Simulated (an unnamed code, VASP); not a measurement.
# InP in two plane-wave programs, part 2 of 2

Wanted: the spread between two codes on one cell, functional and k mesh. The cell is taken from a series of runs on this material, whose earlier steps may have relaxed, scaled, displaced or heated it; both programs get it as it stands.

VASP 6.6.1 and the unnamed code.

So far: The structure; the unnamed code: dielectric response, r2SCAN.

### 3. VASP: dielectric response, r2SCAN

Level of this step: r2SCAN; plane waves and PAW (In_d, P) (VASP).

The same cell, functional and mesh now go to VASP, with its own data sets.

Lines of VASP's logs that name or quote its potential files are left out.

Contents of INCAR:

```
SYSTEM = InP
PREC = Accurate
ENCUT = 440
EDIFF = 1E-08
NELM = 120
ISMEAR = 0
SIGMA = 0.01
LREAL = .FALSE.
ALGO = Normal
METAGGA = R2SCAN
LASPH = .TRUE.
NBANDS = 15
LORBIT = 11
LWAVE = .FALSE.
LCHARG = .FALSE.
ISIF = 2
LCALCEPS = .TRUE.
LPEAD = .TRUE.
GGA_COMPAT = .FALSE.
EFERMI = MIDGAP
LMIXTAU = .TRUE.
KPAR = 2
```

Contents of POSCAR:

```
InP
1.0
    0.0000000000      2.9305000000      2.9305000000
    2.9305000000      0.0000000000      2.9305000000
    2.9305000000      2.9305000000      0.0000000000
In P
1 1
Direct
    0.0000000000      0.0000000000      0.0000000000
    0.7500000000      0.7500000000      0.7500000000
```

Contents of KPOINTS:

```
Automatic mesh
0
Gamma
7 7 7
0 0 0
```

The projector-augmented-wave data sets are In_d and P (PBE family, release 64).

Command:

```sh
$ mpirun -np 2 vasp_std
```

Numbers of over 12 decimals in the logs are rounded to 6 here.

Log:

```text
[banner, memory and clock lines left out]
running    2 mpi-ranks, on    1 nodes
 distrk:  each k-point on    1 cores,    2 groups
 distr:  one band on    1 cores,    1 groups

 POSCAR found type information on POSCAR InP
 POSCAR found :  2 types and       2 ions
|                                                                             |
|               ----> ADVICE to this user running VASP <----                  |
|                                                                             |
|     You enforced a specific xc type in the INCAR file but a different       |
|     [... a line on the potential file left out ...]
|     I HOPE YOU KNOW WHAT YOU ARE DOING!                                     |
|                                                                             |

 LDA part: xc-table for (None), standard interpolation
 POSCAR, INCAR and KPOINTS ok, starting setup
 FFT: planning ... GRIDC
 FFT: planning ... GRID_SOFT
 FFT: planning ... GRID
 WAVECAR not read
 entering main loop
       N       E                     dE             d eps       ncg     rms          rms(c)
DAV:   1     0.824362967996E+02    0.82436E+02   -0.79753E+03   600   0.120E+03
DAV:   2    -0.286316375685E+02   -0.11107E+03   -0.10678E+03   698   0.295E+02
DAV:   3    -0.356824123638E+02   -0.70508E+01   -0.70218E+01   726   0.781E+01
DAV:   4    -0.358844926540E+02   -0.20208E+00   -0.20203E+00   819   0.141E+01
DAV:   5    -0.358928889906E+02   -0.83963E-02   -0.83962E-02   864   0.232E+00    0.754E+00
DAV:   6    -0.322805058242E+02    0.36124E+01   -0.20863E+00   726   0.339E+01    0.403E+00
DAV:   7    -0.323036277233E+02   -0.23122E-01   -0.63750E-01   698   0.110E+01    0.246E+00
DAV:   8    -0.322206349700E+02    0.82993E-01   -0.31423E-01   600   0.687E+00    0.137E+00
DAV:   9    -0.322471797095E+02   -0.26545E-01   -0.29836E-01   600   0.549E+00    0.562E-01
DAV:  10    -0.321936281854E+02    0.53552E-01   -0.54295E-02   600   0.228E+00    0.195E-01
DAV:  11    -0.322879380481E+02   -0.94310E-01   -0.54124E-02   600   0.213E+00    0.130E-01
DAV:  12    -0.322868029250E+02    0.11351E-02   -0.18378E-03   854   0.440E-01    0.804E-02
DAV:  13    -0.322885096202E+02   -0.17067E-02   -0.11276E-03   614   0.325E-01    0.734E-02
DAV:  14    -0.322867931464E+02    0.17165E-02   -0.40591E-04   628   0.255E-01    0.341E-02
[...]
DAV:  18    -0.322885050778E+02    0.10293E-05   -0.16589E-07   740   0.419E-03    0.193E-02
DAV:  19    -0.322885154782E+02   -0.10400E-04   -0.56501E-06   607   0.331E-02    0.110E-02
DAV:  20    -0.322885155792E+02   -0.10107E-06   -0.79853E-07   628   0.102E-02    0.961E-03
DAV:  21    -0.322885157322E+02   -0.15295E-06   -0.40257E-08   670   0.161E-03    0.788E-03
DAV:  22    -0.322885157875E+02   -0.55280E-07   -0.90945E-08   782   0.414E-03    0.356E-03
DAV:  23    -0.322885159730E+02   -0.18554E-06   -0.64515E-08   614   0.258E-03    0.386E-03
DAV:  24    -0.322885159872E+02   -0.14221E-07   -0.22991E-08   669   0.130E-03    0.362E-03
DAV:  25    -0.322885159943E+02   -0.70386E-08   -0.66055E-09   454   0.986E-04
|                                                                             |
|           W    W    AA    RRRRR   N    N  II  N    N   GGGG   !!!           |
|           W    W   A  A   R    R  NN   N  II  NN   N  G    G  !!!           |
|           W    W  A    A  R    R  N N  N  II  N N  N  G       !!!           |
|           W WW W  AAAAAA  RRRRR   N  N N  II  N  N N  G  GGG   !            |
|           WW  WW  A    A  R   R   N   NN  II  N   NN  G    G                |
|           W    W  A    A  R    R  N    N  II  N    N   GGGG   !!!           |
|                                                                             |
|     One or more components of EFIELD_PEAD are too large for comfort. In     |
|     all probability, you are too near to the onset of Zener tunneling.      |
|                                                                             |
|          e |E dot A_1| =  0.00000 > 1/10, E_g/N_1 =  0.01670                |
|          e |E dot A_2| =  0.02930 > 1/10, E_g/N_2 =  0.01670                |
|          e |E dot A_3| =  0.02930 > 1/10, E_g/N_3 =  0.01670                |
|                                                                             |
|     Possible SOLUTIONS:                                                     |
|      ) Choose a smaller electric field.                                     |
|      ) Use a less dense grid of k-points.                                   |
[...]
p_tot=( -0.733E+01 -0.731E+01 -0.733E+01 )
dp_tot=(  0.657E-05  0.226E-01  0.116E-04 )  diag[e(oo)]=(    ---    9.10962    ---   )
DMP:  18    -0.322885471816E+02   -0.41313E-07   -0.34121E-07  1500   0.358E-07   0.952E-07
 p_tot=( -0.733E+01 -0.731E+01 -0.733E+01 )
dp_tot=(  0.639E-05  0.226E-01  0.117E-04 )  diag[e(oo)]=(    ---    9.11689    ---   )
DMP:  19    -0.322885472138E+02   -0.32209E-07   -0.26782E-07  1500   0.281E-07   0.747E-07
 p_tot=( -0.733E+01 -0.731E+01 -0.733E+01 )
dp_tot=(  0.610E-05  0.226E-01  0.117E-04 )  diag[e(oo)]=(    ---    9.12257    ---   )
DMP:  20    -0.322885472393E+02   -0.25520E-07   -0.21140E-07  1500   0.222E-07   0.591E-07
 p_tot=( -0.733E+01 -0.731E+01 -0.733E+01 )
dp_tot=(  0.586E-05  0.226E-01  0.116E-04 )  diag[e(oo)]=(    ---    9.12772    ---   )
[...]
|      ) Choose a smaller electric field.                                     |
|      ) Use a less dense grid of k-points.                                   |
|                                                                             |

       N       E                     dE             d eps       ncg     rms          rms(c)
SDA:   1    -0.322885157477E+02    0.31551E-04   -0.55369E-08  1500   0.138E-07   0.000E+00
DMP:   2    -0.322885159445E+02   -0.19685E-06   -0.11134E-08  1500   0.552E-08  -0.717E-08
DMP:   3    -0.322885159454E+02   -0.87584E-09   -0.11061E-08  1500   0.229E-08   0.124E-08
 final diagonalization occupied
 p_tot=( -0.733E+01 -0.733E+01 -0.733E+01 )
       N       E                     dE             d eps       ncg     rms          rms(c)
 p_tot=( -0.733E+01 -0.733E+01 -0.733E+01 )
dp_tot=(  0.000E+00  0.000E+00  0.000E+00 )  diag[e(oo)]=(    ---      ---    1.00000 )
SDA:   1    -0.322884333091E+02    0.82635E-04   -0.57378E-04  1500   0.143E-03   0.000E+00
 p_tot=( -0.733E+01 -0.733E+01 -0.733E+01 )
dp_tot=( -0.590E-04 -0.588E-04  0.566E-02 )  diag[e(oo)]=(    ---      ---    3.03343 )
DMP:   2    -0.322884780699E+02   -0.44761E-04   -0.40958E-04  1500   0.605E-04   0.807E-04
 p_tot=( -0.733E+01 -0.733E+01 -0.732E+01 )
dp_tot=( -0.609E-05 -0.572E-05  0.119E-01 )  diag[e(oo)]=(    ---      ---    5.27124 )
DMP:   3    -0.322885080359E+02   -0.29966E-04   -0.21740E-04  1500   0.297E-04   0.474E-04
 p_tot=( -0.733E+01 -0.733E+01 -0.732E+01 )
dp_tot=(  0.628E-04  0.634E-04  0.163E-01 )  diag[e(oo)]=(    ---      ---    6.84359 )
DMP:   4    -0.322885242616E+02   -0.16226E-04   -0.12378E-04  1500   0.170E-04   0.268E-04
 p_tot=( -0.733E+01 -0.733E+01 -0.732E+01 )
dp_tot=(  0.766E-04  0.774E-04  0.187E-01 )  diag[e(oo)]=(    ---      ---    7.72659 )
DMP:   5    -0.322885337568E+02   -0.94951E-05   -0.73070E-05  1500   0.969E-05   0.165E-04
 p_tot=( -0.733E+01 -0.733E+01 -0.731E+01 )
dp_tot=(  0.479E-04  0.488E-04  0.200E-01 )  diag[e(oo)]=(    ---      ---    8.19680 )
DMP:   6    -0.322885394244E+02   -0.56676E-05   -0.40624E-05  1500   0.494E-05   0.100E-04
 p_tot=( -0.733E+01 -0.733E+01 -0.731E+01 )
dp_tot=(  0.186E-04  0.197E-04  0.208E-01 )  diag[e(oo)]=(    ---      ---    8.47318 )
DMP:   7    -0.322885425429E+02   -0.31185E-05   -0.21812E-05  1500   0.264E-05   0.541E-05
 p_tot=( -0.733E+01 -0.733E+01 -0.731E+01 )
dp_tot=(  0.757E-05  0.869E-05  0.213E-01 )  diag[e(oo)]=(    ---      ---    8.65777 )
DMP:   8    -0.322885442715E+02   -0.17286E-05   -0.13172E-05  1500   0.164E-05   0.318E-05
 p_tot=( -0.733E+01 -0.733E+01 -0.731E+01 )
dp_tot=(  0.828E-05  0.944E-05  0.217E-01 )  diag[e(oo)]=(    ---      ---    8.79165 )
DMP:   9    -0.322885453381E+02   -0.10666E-05   -0.77866E-06  1500   0.891E-06   0.203E-05
 p_tot=( -0.733E+01 -0.733E+01 -0.731E+01 )
dp_tot=(  0.107E-04  0.119E-04  0.220E-01 )  diag[e(oo)]=(    ---      ---    8.89268 )
DMP:  10    -0.322885459688E+02   -0.63069E-06   -0.45762E-06  1500   0.520E-06   0.120E-05
 p_tot=( -0.733E+01 -0.733E+01 -0.731E+01 )
dp_tot=(  0.115E-04  0.127E-04  0.222E-01 )  diag[e(oo)]=(    ---      ---    8.96640 )
DMP:  11    -0.322885463534E+02   -0.38461E-06   -0.30004E-06  1500   0.347E-06   0.775E-06
 p_tot=( -0.733E+01 -0.733E+01 -0.731E+01 )
dp_tot=(  0.110E-04  0.122E-04  0.223E-01 )  diag[e(oo)]=(    ---      ---    9.01436 )
DMP:  12    -0.322885466128E+02   -0.25939E-06   -0.20387E-06  1500   0.228E-06   0.543E-06
 p_tot=( -0.733E+01 -0.733E+01 -0.731E+01 )
dp_tot=(  0.986E-05  0.112E-04  0.224E-01 )  diag[e(oo)]=(    ---      ---    9.04198 )
DMP:  13    -0.322885467929E+02   -0.18009E-06   -0.14365E-06  1500   0.158E-06   0.387E-06
 p_tot=( -0.733E+01 -0.733E+01 -0.731E+01 )
dp_tot=(  0.842E-05  0.977E-05  0.224E-01 )  diag[e(oo)]=(    ---      ---    9.05877 )
DMP:  14    -0.322885469223E+02   -0.12944E-06   -0.10417E-06  1500   0.112E-06   0.285E-06
 p_tot=( -0.733E+01 -0.733E+01 -0.731E+01 )
dp_tot=(  0.713E-05  0.850E-05  0.225E-01 )  diag[e(oo)]=(    ---      ---    9.07272 )
DMP:  15    -0.322885470175E+02   -0.95150E-07   -0.76841E-07  1500   0.816E-07   0.213E-06
 p_tot=( -0.733E+01 -0.733E+01 -0.731E+01 )
dp_tot=(  0.646E-05  0.784E-05  0.225E-01 )  diag[e(oo)]=(    ---      ---    9.08663 )
DMP:  16    -0.322885470886E+02   -0.71105E-07   -0.57790E-07  1500   0.609E-07   0.161E-06
 p_tot=( -0.733E+01 -0.733E+01 -0.731E+01 )
dp_tot=(  0.641E-05  0.781E-05  0.225E-01 )  diag[e(oo)]=(    ---      ---    9.09936 )
DMP:  17    -0.322885471424E+02   -0.53821E-07   -0.44044E-07  1500   0.462E-07   0.123E-06
 p_tot=( -0.733E+01 -0.733E+01 -0.731E+01 )
dp_tot=(  0.656E-05  0.797E-05  0.226E-01 )  diag[e(oo)]=(    ---      ---    9.10937 )
DMP:  18    -0.322885471838E+02   -0.41423E-07   -0.34129E-07  1500   0.358E-07   0.953E-07
 p_tot=( -0.733E+01 -0.733E+01 -0.731E+01 )
dp_tot=(  0.655E-05  0.797E-05  0.226E-01 )  diag[e(oo)]=(    ---      ---    9.11664 )
DMP:  19    -0.322885472160E+02   -0.32218E-07   -0.26786E-07  1500   0.281E-07   0.748E-07
 p_tot=( -0.733E+01 -0.733E+01 -0.731E+01 )
dp_tot=(  0.636E-05  0.779E-05  0.226E-01 )  diag[e(oo)]=(    ---      ---    9.12233 )
DMP:  20    -0.322885472414E+02   -0.25384E-07   -0.21143E-07  1500   0.222E-07   0.591E-07
 p_tot=( -0.733E+01 -0.733E+01 -0.731E+01 )
dp_tot=(  0.618E-05  0.762E-05  0.226E-01 )  diag[e(oo)]=(    ---      ---    9.12748 )
DMP:  21    -0.322885472615E+02   -0.20069E-07   -0.16756E-07  1500   0.176E-07   0.468E-07
 p_tot=( -0.733E+01 -0.733E+01 -0.731E+01 )
dp_tot=(  0.613E-05  0.757E-05  0.226E-01 )  diag[e(oo)]=(    ---      ---    9.13241 )
DMP:  22    -0.322885472775E+02   -0.16020E-07   -0.13318E-07  1500   0.140E-07   0.372E-07
 p_tot=( -0.733E+01 -0.733E+01 -0.731E+01 )
dp_tot=(  0.616E-05  0.761E-05  0.226E-01 )  diag[e(oo)]=(    ---      ---    9.13699 )
DMP:  23    -0.322885472901E+02   -0.12614E-07   -0.10612E-07  1500   0.111E-07   0.297E-07
 p_tot=( -0.733E+01 -0.733E+01 -0.731E+01 )
dp_tot=(  0.620E-05  0.765E-05  0.226E-01 )  diag[e(oo)]=(    ---      ---    9.14109 )
DMP:  24    -0.322885473003E+02   -0.10171E-07   -0.84726E-08  1500   0.888E-08   0.237E-07
 p_tot=( -0.733E+01 -0.733E+01 -0.731E+01 )
dp_tot=(  0.618E-05  0.764E-05  0.227E-01 )  diag[e(oo)]=(    ---      ---    9.14473 )
DMP:  25    -0.322885473085E+02   -0.81764E-08   -0.67743E-08  1500   0.711E-08   0.189E-07
 final diagonalization full
 p_tot=( -0.733E+01 -0.733E+01 -0.731E+01 )
dp_tot=(  0.615E-05  0.761E-05  0.227E-01 )  diag[e(oo)]=(    ---      ---    9.14799 )
   1 F= -.32288547E+02 E0= -.32288547E+02  d E =0.000000E+00
```

OUTCAR, selected parts (step 3):

```text
ion  position               nearest neighbor table
   1  0.000  0.000  0.000-   2 2.54   2 2.54   2 2.54   2 2.54
   2  0.750  0.750  0.750-   1 2.54   1 2.54   1 2.54   1 2.54

  LATTYP: Found a face centered cubic cell.
 ALAT       =     5.8610000000

 Subroutine GETGRP returns: Found 24 space group operations
 (whereof 24 operations were pure point group operations)

The static configuration has the point symmetry T_d .

 Found     20 irreducible k-points:

   k-points           NKPTS =     20   k-points in BZ     NKDIM =     20   number of bands    NBANDS=     15

   dimension x,y,z NGX =    28 NGY =   28 NGZ =   28
   dimension x,y,z NGXF=    56 NGYF=   56 NGZF=   56

   ENCUT  =  440.0 eV  32.34 Ry    5.69 a.u.   7.09  7.09  7.09*2*pi/ulx,y,z

   NELECT =      18.0000    total number of electrons

 k-points in reciprocal lattice and weights: Automatic mesh
   0.00000000  0.00000000  0.00000000       0.003
   0.14285714  0.00000000  0.00000000       0.023
   0.28571429  0.00000000  0.00000000       0.023
   0.42857143  0.00000000  0.00000000       0.023
   0.14285714  0.14285714  0.00000000       0.017
   0.28571429  0.14285714  0.00000000       0.070
   0.42857143  0.14285714  0.00000000       0.070
  -0.42857143  0.14285714  0.00000000       0.070
  -0.28571429  0.14285714  0.00000000       0.070
[...]
-0.42857143  0.42857143  0.14285714       0.070
  -0.28571429  0.42857143  0.14285714       0.070

 average (electrostatic) potential at core
       1-101.2253       2 -85.7324

            Ionic dipole moment: p[ion]=(    -7.32625    -7.32625    -7.32625 ) |e| Angst

 Total electronic dipole moment: p[elc]=(    -0.00821    -0.00821     0.01443 ) |e| Angst

 MACROSCOPIC STATIC DIELECTRIC TENSOR (including local field effects)
 ------------------------------------------------------
           9.148156    -0.000000    -0.000000
          -0.000000     9.148156     0.000000
          -0.000000     0.000000     9.148156
 ------------------------------------------------------

 PIEZOELECTRIC TENSOR (including local field effects) (C/m^2)
          XX          YY          ZZ          XY          YZ          ZX
  --------------------------------------------------------------------------------
  x    -0.00000     0.00000     0.00000     0.00000     0.78710     0.00000
  y    -0.00000     0.00000    -0.00000     0.00000    -0.00000     0.78710
  z     0.00000     0.00000     0.00000     0.78710     0.00000     0.00000

 BORN EFFECTIVE CHARGES (including local field effects) (in |e|, cummulative output)
 ---------------------------------------------------------------------------------
 ion    1
    1     2.53984     0.00000     0.00000
    2     0.00000     2.53984    -0.00000
    3     0.00000    -0.00000     2.53984
 ion    2
    1    -2.53984     0.00000    -0.00000
    2    -0.00000    -2.53984     0.00000
    3    -0.00000     0.00000    -2.53984

  Total        0.5049433      0.5049433      0.5049433      0.0000000      0.0000000     -0.0000000
  in kB       16.0730414     16.0730414     16.0730414      0.0000000      0.0000000     -0.0000000
  external PRESSURE =      16.0730414 kB  Pullay stress =       0.0000000 kB

  energy-cutoff  :      440.00
  volume of cell :       50.33
      direct lattice vectors                 reciprocal lattice vectors
     0.000000000  2.930500000  2.930500000    -0.170619348  0.170619348  0.170619348
     2.930500000  0.000000000  2.930500000     0.170619348 -0.170619348  0.170619348
     2.930500000  2.930500000  0.000000000     0.170619348  0.170619348 -0.170619348

 POSITION                                       TOTAL-FORCE (eV/Angst)
 -----------------------------------------------------------------------------------
      0.00000      0.00000      0.00000         0.000000      0.000000     -0.000000
      4.39575      4.39575      4.39575        -0.000000     -0.000000      0.000000
 -----------------------------------------------------------------------------------
    total drift:                                0.000000      0.000000      0.000000
```

The log warns that the applied field is near the limit of Zener tunnelling for this mesh, so the response is less certain.

### 4. Side by side

Known differences besides the potentials themselves: VASP keeps PBE cores, the unnamed code makes them for the functional; fixed occupations in the unnamed code, narrow Gaussian smearing in VASP; VASP's response is taken on the typed mesh, the unnamed code refines its own for the field response alone; the cutoff is 500 eV in the unnamed code and 440 eV in VASP; VASP takes ε∞ from a finite field, the unnamed code from linear response. Total energies have different zeros and are not compared.

Both answers:

```csv
quantity,unnamed code,VASP,difference
ε∞ xx,9.50,9.15,+3.83 %
ε∞ yy,9.50,9.15,+3.83 %
ε∞ zz,9.50,9.15,+3.83 %
```

### 5. Summary of results

```json
{"difference in ε∞ xx (dielectric response, r2SCAN)": "3.8 %"}
```

In words: The difference in ε∞ xx is 3.8 % (dielectric response, r2SCAN), within the 5 % picked in this series as the mark of a large difference. How closely two codes agree says nothing of how well the functional describes the real material.

### Rerun: the field's strength, and how tightly its response was converged

The log of VASP's dielectric run in step 3 has this warning:

```text
 -----------------------------------------------------------------------------
|                                                                             |
|           W    W    AA    RRRRR   N    N  II  N    N   GGGG   !!!           |
|           W    W   A  A   R    R  NN   N  II  NN   N  G    G  !!!           |
|           W    W  A    A  R    R  N N  N  II  N N  N  G       !!!           |
|           W WW W  AAAAAA  RRRRR   N  N N  II  N  N N  G  GGG   !            |
|           WW  WW  A    A  R   R   N   NN  II  N   NN  G    G                |
|           W    W  A    A  R    R  N    N  II  N    N   GGGG   !!!           |
|                                                                             |
|     One or more components of EFIELD_PEAD are too large for comfort. In     |
|     all probability, you are too near to the onset of Zener tunneling.      |
|                                                                             |
|          e |E dot A_1| =  0.00000 > 1/10, E_g/N_1 =  0.01670                |
|          e |E dot A_2| =  0.02930 > 1/10, E_g/N_2 =  0.01670                |
|          e |E dot A_3| =  0.02930 > 1/10, E_g/N_3 =  0.01670                |
|                                                                             |
|     Possible SOLUTIONS:                                                     |
|      ) Choose a smaller electric field.                                     |
|      ) Use a less dense grid of k-points.                                   |
|                                                                             |
 -----------------------------------------------------------------------------
```

A finite field only has a stable state while its potential drop over the cells that the k mesh samples stays well below the gap. This field is past VASP's margin for that.

The rerun applies a weaker field. A weak field changes the energy so little that EDIFF has to be far tighter too. Changes to INCAR:

```diff
-EDIFF = 1E-08
+EDIFF = 1E-11
-NELM = 120
+NELM = 500
+EFIELD_PEAD = 0.002 0.002 0.002
```

VASP rounds the bands to 16 for these ranks. Before and after:

| run | field (eV/Å) | ε∞ xx | Born charge xx of the first In (e) | Born charge xx of the first P (e) |
| --- | --- | --- | --- | --- |
| first run | 0.01 | 9.148 | 2.540 | -2.540 |
| tighter thresholds | 0.01 | 9.174 | 2.542 | -2.542 |
| test | 0.004 | 9.172 | 2.542 | -2.542 |
| rerun | 0.002 | 9.169 | 2.542 | -2.542 |

The last step of the series changes these results by at most 0.004 in ε∞ and 0.001 e, which is about how well the rerun is converged in this setting. The warning on the field is gone from the rerun's log. The first run was on 2 MPI ranks of Intel Xeon Platinum 8375C at 2.90GHz (Ice Lake), shared host. The new runs used another build of VASP 6.6.1, on 8 MPI ranks of AMD EPYC (Zen 4) in a virtual machine, shared host.

ε∞ xx goes from 9.148 to 9.169 (+0.2 %) and the Born charge xx of the first In goes from 2.540 to 2.542 e (+0.1 %). The second row already has most of that change, so it comes mainly from how the first run was converged. The piezoelectric tensor changes by up to 3.6 % of its largest element. The other numbers above are still those of the first settings.

Beside the unnamed code, whose run is unchanged (differences are the unnamed code less VASP):

| quantity | unnamed code | VASP, first | VASP, rerun | difference, first | difference, rerun |
| --- | --- | --- | --- | --- | --- |
| ε∞ xx | 9.499 | 9.148 | 9.169 | +0.351 | +0.330 |

[Lines on the potential files, build, host, timing and source positions are cut from VASP's logs without a mark.]

[Logs are printed without paths, hosts, clocks, repeated set-up lines and the standing remarks that a program may print on its own settings, such as how far it seeks lower states.]

[Hosts, paths, dates, database ids (printed as entryN), source tags and the programs' standing remarks are cut or masked in the printed files.]
